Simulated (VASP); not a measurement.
**TaN: vibrations by perturbation theory with PBE**

TaN:

```
CELL_PARAMETERS angstrom
0.00000 2.19630 2.19630
2.19630 0.00000 2.19630
2.19630 2.19630 0.00000
ATOMIC_POSITIONS crystal
Ta 0.50000 0.50000 0.50000
N 0.00000 0.00000 0.00000
```

```
Program                : VASP 6.6.1
Task                   : vibrations by perturbation theory
Functional             : PBE
Potentials or basis    : VASP PAW PBE potentials, release 64 (Ta_pv, N)
Cutoff                 : 520 eV
k mesh                 : 16 × 16 × 16
Occupations            : fermi-dirac, width 0.15 eV
Spin                   : no spin polarisation
Dipole correction      : no
Further INCAR settings : ALGO = Normal; EDIFF = 1e-08; IBRION = 8; NSW = 1
```

```yaml
Highest_phonon_frequency_at_Γ: 405 cm⁻¹
```

Phonon frequencies in cm⁻¹ (negative: imaginary):
```csv
q point,frequencies
"(0.000, 0.000, 0.000)",0 0 0 405 405 405
```

Run time: 5.8 min on 1 thread of Intel Xeon 8259CL (shared host), peak memory 0.36 GiB.

Caveat: the cell stands under pressure or tension, which shifts response properties.

Checking the settings:

The output of the VASP run above holds a warning:

```
Your highest band is occupied at some k-points! Unless you are
performing a calculation for an insulator or semiconductor, without
unoccupied bands, you have included TOO FEW BANDS!! Please increase
the parameter NBANDS in file INCAR to ensure that the highest band
is unoccupied at all k-points. It is always recommended to include
a few unoccupied bands to accelerate the convergence of
molecular-dynamics runs (even for insulators or semiconductors),
since the presence of unoccupied bands improves wavefunction
prediction and helps to suppress 'band-crossings'.
```

With 12 bands the highest one wasn't always empty. A run without an empty band can't tell whether further states should be occupied, and if they should, its results are off.

The run was repeated with this line in the INCAR, all else as before:

```
NBANDS = 18
```

The warning no longer appears.

|  | first run | second run |
| --- | --- | --- |
| highest mode of the calculated cell (cm⁻¹) | 405 | 405 |

Here the values hardly move, which could only be known by checking.

Both runs used VASP 6.6.1, the later one in a build with local bug fixes. The second took 222 s on one core of an Intel Xeon Platinum 8259CL, on a shared host.

Command line:

```sh
cat potpaw_PBE.64/Ta_pv/POTCAR potpaw_PBE.64/N/POTCAR > POTCAR
mpirun -np 1 vasp_std > vasp.out
```
